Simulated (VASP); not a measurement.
MgO, 2 atoms in the cell. Symmetry: I4mm, No. 107, tetragonal system. Conventional cell: a = 3.020 Å, b = 3.020 Å, c = 4.270 Å, α = 90.00°, β = 90.00°, γ = 90.00°. Within 2.8 Å of Mg (site symmetry 4mm) lie 6 O at 2.09 to 2.19 Å. O (site symmetry 4mm) has 6 Mg at 2.09 to 2.19 Å within 2.8 Å.  This cell differs from its parent crystal: all O atoms moved -0.050 Å, as atom 2 along Cartesian [0 0 1].

```yaml
Program: VASP 6.6.1
Task: single point
Functional: LDA
Potentials_or_basis: VASP PAW LDA potentials, release 64 (Mg_sv, O)
Cutoff: 600 eV
k_mesh: 10 × 10 × 10
Occupations: gaussian, width 0.05 eV
Spin: no spin polarisation
Dipole_correction: no
Further_INCAR_settings: ALGO = Normal; EDIFF = 1e-06; NBANDS = 15
```

Potentials or basis: VASP PAW LDA potentials, release 64 (Mg_sv, O).

The run is started by

```bash
$ cat potpaw_LDA.64/Mg_sv/POTCAR potpaw_LDA.64/O/POTCAR > POTCAR
$ mpirun -np 1 vasp_std > vasp.out
```

Hardware: 1 thread of AMD EPYC 7R13 Processor (Zen 3) (shared host).

Problem. How long does it take, and how much memory?

Solution. It took 36 s on 1 thread of AMD EPYC 7R13 Processor (Zen 3) (shared host), peak memory 0.12 GiB. Counts: scf iterations 12, k points 102.

A second look at the settings:

There is a fault in the input of the VASP run above. ENCUT = 600 eV leaves little margin over the default cutoff (ENMAX) of the Mg_sv potential. An incomplete basis shows most in the stress, where it acts as a false pressure (Pulay stress), and so also in a relaxed cell. The usual choice for stresses is about 1.3 times the largest ENMAX.

So the calculation was run again with this line in the INCAR, and nothing else changed:

```
ENCUT = 650
```

|  | first run | second run |
| --- | --- | --- |
| pressure (GPa) | -11.23 | -11.57 |
| largest force on an atom (eV/Å) | 0.212 | 0.211 |

With the change the pressure falls by 0.34 GPa. As far as this setting goes, the second run's values are the better ones. The other settings and the input cell are as before, and weren't tested.

Both runs used VASP 6.6.1, the later one in a build with local bug fixes that don't change this comparison. The second took 25 s on one core of an Intel Xeon Platinum 8375C, on a shared host.
